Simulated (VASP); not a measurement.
# Al9H in VASP: relaxation of the atoms with PBE

Aim: the relaxation of the atoms of Al9H with PBE.

Program: VASP 6.6.1. These are calculated values, not measurements. Logs are shortened: lines on timing, memory, paths and dates and some standing lists are left out, and cuts for length are marked.

## Step 1: The cell of the first run

The cell holds a slab with vacuum, 10 atoms: a = 2.854 Å, b = 2.854 Å, c = 34.261 Å, α = 90.00°, β = 90.00°, γ = 120.00°.

## Step 2: Relaxation of the atoms, PBE

Contents of INCAR:

```
PREC = Accurate
ENCUT = 520
EDIFF = 1E-7
ISMEAR = 0
SIGMA = 0.1
LREAL = False
LASPH = True
NELM = 80
ALGO = Normal
ISIF = 2
LWAVE = False
LCHARG = False
LDIPOL = True
IDIPOL = 3
DIPOL = 0.5 0.5 0.422
GGA = PE
IBRION = 2
NSW = 50
EDIFFG = -0.025
```

Contents of KPOINTS:

```
Automatic mesh
0
Gamma
  9 9 1
```

Contents of POSCAR:

```
Al9H
1.0
    2.8535431556      0.0000000000      0.0000000000
   -1.4267715778      2.4712408635      0.0000000000
    0.0000000000      0.0000000000     34.2605580981
Al H
9 1
Selective dynamics
Direct
    0.3333333333      0.6666666667      0.1167523304  F F F
    0.0000000000      0.0000000000      0.1852090274  F F F
    0.6666666667      0.3333333333      0.2536657244  F F F
    0.0000000000      0.0000000000      0.3221224214  F F F
    0.3333333333      0.6666666667      0.3899858430  F F F
    0.0000000000      0.0000000000      0.4578168584  F F F
    0.6666666667      0.3333333333      0.5268325047  F F F
    0.0000000000      0.0000000000      0.5950901730  F F F
    0.3333333333      0.6666666667      0.6643370500  T T T
    0.3333333333      0.6666666667      0.7087029356  F F T
```

Potentials or basis: VASP PAW PBE potentials, release 64 (Al, H).

Launch:

```bash
cat potpaw_PBE.64/Al/POTCAR potpaw_PBE.64/H/POTCAR > POTCAR
mpirun -np 1 vasp_std > vasp.out
```

OUTCAR:

```text
PREC = Accurate
   ENCUT = 520
   EDIFF = 1E-7
   ISMEAR = 0
   LREAL = False
   LASPH = True
   NELM = 80
   ISIF = 2
   GGA = PE
   IBRION = 2
   NSW = 50
   EDIFFG = -0.025

 ion  position               nearest neighbor table
   1  0.333  0.667  0.117-   2 2.87   2 2.87   2 2.87
   2  0.000  0.000  0.185-   1 2.87   3 2.87   1 2.87   3 2.87   3 2.87   1 2.87
   3  0.667  0.333  0.254-   2 2.87   4 2.87   2 2.87   4 2.87   2 2.87   4 2.87
   4  0.000  0.000  0.322-   5 2.85   5 2.85   5 2.85   3 2.87   3 2.87   3 2.87
   5  0.333  0.667  0.390-   6 2.85   6 2.85   6 2.85   4 2.85   4 2.85   4 2.85
   6  0.000  0.000  0.458-   5 2.85   5 2.85   5 2.85   7 2.88   7 2.88   7 2.88
   7  0.667  0.333  0.527-   8 2.86   8 2.86   8 2.86   6 2.88   6 2.88   6 2.88
   8  0.000  0.000  0.595-   7 2.86   7 2.86   7 2.86   9 2.89   9 2.89   9 2.89
   9  0.333  0.667  0.664-  10 1.52   8 2.89   8 2.89   8 2.89
  10  0.333  0.667  0.709-   9 1.52

  LATTYP: Found a hexagonal cell.
 ALAT       =     2.8535431556
 C/A-ratio  =    12.0063220459

  Lattice vectors:

 A1 = (   2.8535431556,   0.0000000000,   0.0000000000)
 A2 = (  -1.4267715778,   2.4712408635,   0.0000000000)
 A3 = (   0.0000000000,   0.0000000000,  34.2605580981)

Analysis of symmetry for initial positions (statically):
=====================================================================
 Subroutine PRICEL returns:
 Original cell was already a primitive cell.

 Routine SETGRP: Setting up the symmetry group for a
 hexagonal supercell.

 Subroutine GETGRP returns: Found  6 space group operations
 (whereof  6 operations were pure point group operations)
 out of a pool of 24 trial point group operations.

The static configuration has the point symmetry C_3v.

Analysis of symmetry for dynamics (positions and initial velocities):
=====================================================================
 Subroutine PRICEL returns:
 Original cell was already a primitive cell.

 Routine SETGRP: Setting up the symmetry group for a
 hexagonal supercell.

 Subroutine GETGRP returns: Found  6 space group operations
 (whereof  6 operations were pure point group operations)
 out of a pool of 24 trial point group operations.

The dynamic configuration has the point symmetry C_3v.

Analysis of constrained symmetry for selective dynamics:
=====================================================================
 Subroutine PRICEL returns:
 Original cell was already a primitive cell.

 Routine SETGRP: Setting up the symmetry group for a
 hexagonal supercell.

 Subroutine GETGRP returns: Found  6 space group operations
 (whereof  6 operations were pure point group operations)
 out of a pool of 24 trial point group operations.

The constrained configuration has the point symmetry C_3v.

 Subroutine INISYM returns: Found  6 space group operations
 (whereof  6 operations are pure point group operations),
 and found     1 'primitive' translations

----------------------------------------------------------------------------------------

                                     Primitive cell

  volume of cell :     241.5983

  direct lattice vectors                    reciprocal lattice vectors
     2.853543156  0.000000000  0.000000000     0.350441520  0.202327506  0.000000000
    -1.426771578  2.471240863  0.000000000     0.000000000  0.404655011  0.000000000
     0.000000000  0.000000000 34.260558098     0.000000000  0.000000000  0.029188083

  length of vectors
     2.853543156  2.853543156 34.260558098     0.404655011  0.404655011  0.029188083

  position of ions in fractional coordinates (direct lattice)
     0.333333333  0.666666667  0.116752330
     0.000000000  0.000000000  0.185209027
     0.666666667  0.333333333  0.253665724
     0.000000000  0.000000000  0.322122421
     0.333333333  0.666666667  0.389985843
     0.000000000  0.000000000  0.457816858
     0.666666667  0.333333333  0.526832505
     0.000000000  0.000000000  0.595090173
     0.333333333  0.666666667  0.664337050
     0.333333333  0.666666667  0.708702936

[... 43 lines left out ...]
  0.222222 -0.000000  0.000000      6.000000
  0.333333 -0.000000  0.000000      6.000000
  0.444444 -0.000000  0.000000      6.000000
  0.111111  0.111111  0.000000      6.000000
  0.222222  0.111111  0.000000     12.000000
  0.333333  0.111111  0.000000     12.000000
  0.444444  0.111111  0.000000      6.000000
  0.222222  0.222222  0.000000      6.000000
  0.333333  0.222222  0.000000     12.000000
  0.333333  0.333333  0.000000      2.000000
   k-points           NKPTS =     12   k-points in BZ     NKDIM =     12   number of bands    NBANDS=     20
   number of dos      NEDOS =    301   number of ions     NIONS =     10
   total plane-waves  NPLWV = 147456
   dimension x,y,z NGX =    24 NGY =   24 NGZ =  256
   dimension x,y,z NGXF=    48 NGYF=   48 NGZF=  512
   ions per type =               9   1
   NGX,Y,Z   is equivalent  to a cutoff of  13.98, 13.98, 12.42 a.u.
   NGXF,Y,Z  is equivalent  to a cutoff of  27.96, 27.96, 24.84 a.u.
 SYSTEM =  unknown system
   PREC   = accura    normal or accurate (medium, high low for compatibility)
   ISTART =      0    job   : 0-new  1-cont  2-samecut
   ICHARG =      2    charge: 1-file 2-atom 10-const
   ISPIN  =      1    spin polarized calculation?
   LNONCOLLINEAR =      F non collinear calculations
   LSORBIT =      F    spin-orbit coupling
   LASPH  =      T    aspherical Exc in radial PAW
   ENCUT  =  520.0 eV  38.22 Ry    6.18 a.u.   5.31  5.31 63.70*2*pi/ulx,y,z
   NELM   =     80;   NELMIN=  2; NELMDL= -5     # of ELM steps
   EDIFF  = 0.1E-06   stopping-criterion for ELM
   LREAL  =      F    real-space projection
   EDIFFG = -.3E-01   stopping-criterion for IOM
   NSW    =     50    number of steps for IOM
   IBRION =      2    ionic relax: 0-MD 1-quasi-New 2-CG
   NFREE  =      1    steps in history (QN), initial steepest desc. (CG)
   ISIF   =      2    stress and relaxation
   ISYM   =      2    0-nonsym 1-usesym 2-fastsym
   POTIM  = 0.5000    time-step for ionic-motion
   TEBEG  =    0.0;   TEEND  =   0.0 temperature during run
   PSTRESS=    0.0 pullay stress
   NELECT =      28.0000    total number of electrons
   NUPDOWN=      -1.0000    fix difference up-down
   EMIN   =  10.00;   EMAX   =-10.00  energy-range for DOS
   EFERMI =   0.00;   METHOD = LEGACY
   ISMEAR =     0;   SIGMA  =   0.10  broadening in eV -4-tet -1-fermi 0-gaus
   EFERMI_NEDOS =   21; number of points for ismear=-14 and -15
   IALGO  =     38    algorithm
   IMIX   =      4    mixing-type and parameters
     AMIX     =   0.40;   BMIX     =  1.00
     AMIX_MAG =   1.60;   BMIX_MAG =  1.00
  volume/ion in A,a.u.               =      24.16       163.04
  Fermi-wavevector in a.u.,A,eV,Ry     =   0.798171  1.508325  8.667968  0.637078
  Thomas-Fermi vector in A             =   1.905031
   LORBIT       =      0    0 simple, 1 ext, 2 COOP (PROOUT), +10 PAW based schemes
   GGA     = PE    functional components
   LHFCALC =     F    Hartree Fock is set to
   AEXX    =    0.0000 exact exchange contribution
   IVDW    =     0    specifies the selected vdW correction
   LEPSILON=     F    determine dielectric tensor
   LRPA    =     F    only Hartree local field effects (RPA)
 conjugate gradient relaxation of ions
 non-spin polarized calculation
 Gauss-broadening in eV      SIGMA  =   0.10
  energy-cutoff  :      520.00
  volume of cell :      241.60
 maximum number of plane-waves:      6547
 NGX is ok and might be reduce to    24
   NGX = 11   NGY = 11   NGZ =127

 dipolmoment           0.000000      0.000000     -0.102794 electrons x Angstroem

--------------------------------------- Ionic step        1  -------------------------------------------

 number of electron      28.0000000 magnetization

 Free energy of the ion-electron system (eV)
  ---------------------------------------------------
  ext. energy  EPLUGINS =         0.00000000
  ---------------------------------------------------
  free energy    TOTEN  =       -35.77624060 eV

  energy without entropy =      -35.74546641  energy(sigma->0) =      -35.76085351

------------------------ aborting loop because EDIFF is reached ----------------------------------------

  FORCE on cell =-STRESS in cart. coord.  units (eV):
  Direction    XX          YY          ZZ          XY          YZ          ZX
  --------------------------------------------------------------------------------------
  -------------------------------------------------------------------------------------
  Total       -0.2410890     -0.2410890      1.6762295     -0.0000000      0.0000000      0.0000000
  in kB       -1.5987997     -1.5987997     11.1160400     -0.0000000      0.0000000      0.0000000
  external PRESSURE =       2.6394802 kB  Pullay stress =       0.0000000 kB
[... 113 lines left out ...]
  FREE ENERGIE OF THE ION-ELECTRON SYSTEM (eV)
  ---------------------------------------------------
  free  energy   TOTEN  =       -35.8314052738 eV

  energy  without entropy=      -35.8000880526  energy(sigma->0) =      -35.81574666

[... ionic steps 4 to 7 ...]

--------------------------------------- Ionic step        8  -------------------------------------------

 number of electron      28.0000000 magnetization

------------------------ aborting loop because EDIFF is reached ----------------------------------------
[... 83 lines left out ...]
--------------------------------------- Ionic step       10  -------------------------------------------

 number of electron      28.0000001 magnetization

 dipolmoment           0.000000      0.000000      0.067801 electrons x Angstroem

 Free energy of the ion-electron system (eV)
  ---------------------------------------------------
  ext. energy  EPLUGINS =         0.00000000
  ---------------------------------------------------
  free energy    TOTEN  =       -35.83475967 eV

  energy without entropy =      -35.80428256  energy(sigma->0) =      -35.81952111

 E-fermi :   3.0890     XC(G=0):  -6.9097

 val. band max:        3.0852682134   @ k =   0.4444  -0.0000   0.0000
 cond. band min:       3.1289996971   @ k =   0.3333   0.2222   0.0000
 fundamental gap:      0.0437314838
 Fermi energy:         3.0890414486

 k-point     1 :       0.0000    0.0000    0.0000
  band No.  band energies     occupation
      1      -8.0221      2.00000
      2      -7.7878      2.00000
      3      -7.4475      2.00000
      4      -6.9060      2.00000
      5      -6.2277      2.00000
      6      -5.4449      2.00000
[... 265 lines left out ...]
     19       2.5572      2.00000
     20       2.8741      1.99763

------------------------ aborting loop because EDIFF is reached ----------------------------------------

 vacuum level on the upper side and lower side of the slab       (xc-potential included)         0.779        -0.987

  FORCE on cell =-STRESS in cart. coord.  units (eV):
  Direction    XX          YY          ZZ          XY          YZ          ZX
  --------------------------------------------------------------------------------------
  -------------------------------------------------------------------------------------
  Total        0.2787115      0.2787115      0.0026225      0.0000000     -0.0000000      0.0000000
  in kB        1.8482959      1.8482959      0.0173912      0.0000000     -0.0000000      0.0000000
  external PRESSURE =       1.2379943 kB  Pullay stress =       0.0000000 kB
[... 25 lines left out ...]
  FREE ENERGIE OF THE ION-ELECTRON SYSTEM (eV)
  ---------------------------------------------------
  free  energy   TOTEN  =       -35.8347596686 eV

  energy  without entropy=      -35.8042825599  energy(sigma->0) =      -35.81952111

 reached required accuracy - stopping structural energy minimisation

 vacuum level on the upper side and lower side of the slab         8.744         6.948
```

Run time: 20 min. Hardware: 1 thread of Intel Xeon 8259CL, shared host; peak memory 0.42 GiB.

Results:

```
Free energy               : -35.8348 eV
Energy gained by relaxing : 5.9 meV/atom
Ionic steps               : 10
```

The path:
```tsv
step	energy change (eV)	largest force on free atoms (eV/Å)	pressure (GPa)
1	0.0000	1.3912	0.26
2	-0.0485	0.4192	-0.13
3	-0.0552	0.0547	-0.04
4	-0.0552	0.0751	-0.05
5	-0.0554	0.0738	-0.04
6	-0.0561	0.0702	-0.02
7	-0.0573	0.0637	0.02
8	-0.0584	0.0505	0.11
9	-0.0564	0.2493	0.19
10	-0.0585	0.0077	0.12
```

Final structure:
```
Al H
1.0
     2.85354    0.00000    0.00000
    -1.42677    2.47124    0.00000
     0.00000    0.00000   34.26056
Al H
9 1
Cartesian
  0.0000 1.6475 4.0000
  0.0000 0.0000 6.3454
  1.4268 0.8237 8.6907
  0.0000 0.0000 11.0361
  0.0000 1.6475 13.3611
  0.0000 0.0000 15.6851
  1.4268 0.8237 18.0496
  0.0000 0.0000 20.3881
  0.0000 1.6475 22.6595
  0.0000 1.6475 24.2637
```

Levels at points of the mesh, in eV from the Fermi level:
```csv
k point,band 11,band 12,band 13,band 14,band 15,band 16
"(0.00, 0.00, 0.00)",-3.04,-1.63,-0.15,1.38,2.84,3.93
```

Caveat: the highest band isn't always empty, so the run may have too few bands.

Follow-up:

The output of the VASP run above holds a warning:

```
Your highest band is occupied at some k-points! Unless you are
performing a calculation for an insulator or semiconductor, without
unoccupied bands, you have included TOO FEW BANDS!! Please increase
the parameter NBANDS in file INCAR to ensure that the highest band
is unoccupied at all k-points. It is always recommended to include
a few unoccupied bands to accelerate the convergence of
molecular-dynamics runs (even for insulators or semiconductors),
since the presence of unoccupied bands improves wavefunction
prediction and helps to suppress 'band-crossings'.
```

With 20 bands the highest one wasn't always empty. A run without an empty band can't tell whether further states should be occupied, and if they should, its results are off.

The run was repeated with this line in the INCAR, all else as before:

```
NBANDS = 28
```

The warning no longer appears.

|  | first run | second run |
| --- | --- | --- |
| energy per atom, σ → 0 (eV) | -3.5820 | -3.5820 |
| pressure (GPa) | 0.12 | 0.12 |

Here the values hardly move, which could only be known by checking.

Both runs used VASP 6.6.1, the later one in a build with local bug fixes. The second took 12 min on one core of an Intel Xeon 6975P-C, on a shared host.
